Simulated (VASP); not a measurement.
Input of a VASP 6.6.1 run:

File POSCAR:

```
ZrO2
1.0
    0.0000000000      2.5356849173      2.5356849173
    2.5356849173      0.0000000000      2.5356849173
    2.5356849173      2.5356849173      0.0000000000
Zr O
1 2
Direct
    0.0000000000      0.0000000000      0.0000000000
    0.2500000000      0.2500000000      0.2500000000
    0.7500000000      0.7500000000      0.7500000000
```

Contents of INCAR.step1:

```
PREC = Accurate
ENCUT = 500
EDIFF = 1E-8
ISMEAR = 0
SIGMA = 0.01
LREAL = F
LASPH = T
NELM = 60
ALGO = Normal
LWAVE = T
LCHARG = F
GGA = PE
```

File INCAR.step2:

```
PREC = Accurate
ENCUT = 500
EDIFF = 1E-8
ISMEAR = 0
SIGMA = 0.01
LREAL = F
LASPH = T
NELM = 1
ALGO = Exact
LWAVE = T
LCHARG = F
GGA = PE
NBANDS = 233
LOPTICS = T
ISTART = 1
```

File INCAR.step3:

```
PREC = Accurate
ENCUT = 500
EDIFF = 1E-8
ISMEAR = 0
SIGMA = 0.01
LREAL = F
LASPH = T
ALGO = EVGW0
LWAVE = F
LCHARG = F
GGA = PE
NELMGW = 1
NBANDS = 233
ENCUTGW = 143.3
NOMEGA = 48
PRECFOCK = Fast
ISTART = 1
NBANDSGW = 20
```

KPOINTS

```
regular mesh
0
Gamma
  2 2 2
```

Potentials or basis: VASP PAW PBE potentials, release 64 (Zr_sv_GW, O_GW).

Launch:

```bash
$ cat potpaw_PBE.64/Zr_sv_GW/POTCAR potpaw_PBE.64/O_GW/POTCAR > POTCAR
$ cp INCAR.step1 INCAR
$ mpirun -np 1 vasp_std > vasp.out
$ cp INCAR.step2 INCAR
$ mpirun -np 1 vasp_std > vasp.out
$ cp INCAR.step3 INCAR
$ mpirun -np 1 vasp_std > vasp.out
```

Question: Estimate the quasiparticle gap.

Answer: 4.33 eV.

Question: What does it give for the least direct quasiparticle gap?

Answer: 4.76 eV.

Question: What does it give for the band gap of the starting levels on the mesh?

Answer: 3.11 eV.

Question: What does it give for the least direct gap of the starting levels on the mesh?

Answer: 3.63 eV.

Caveat: the k points lie up to 1.07 Å⁻¹ apart; screening cutoff and mesh are small and nothing is extrapolated, so the quasiparticle values aren't converged.

A second look at the settings:

There is a fault in the input of the VASP run above. The frequency grid, with NOMEGA = 48 and OMEGAMAX left to VASP, is too coarse. By default VASP stretches the grid to reach the deepest valence level, and Zr_sv_GW holds deep semicore states, so few points are left for the transitions near the gap.

So the calculation was run again with these lines in the INCAR, and nothing else changed:

```
NOMEGA = 96
OMEGAMAX = 30
```

A third run, with NOMEGA = 192, tests whether that is enough.

|  | first run | second run | third run |
| --- | --- | --- | --- |
| quasiparticle gap (eV) | 4.33 | 4.25 | 4.25 |
| least direct quasiparticle gap (eV) | 4.76 | 4.69 | 4.69 |

The coarse grid made the gap 0.08 eV too wide. Refining further doesn't move it, so about 4.25 eV is the value to keep from these settings. The k mesh, the bands and the response cutoff are unchanged, so this says nothing about their convergence.

All runs used VASP 6.6.1, the later ones in a build with local bug fixes that don't change this comparison. The second took 33 s on one core of an Intel Xeon 6975P-C, on a shared host.
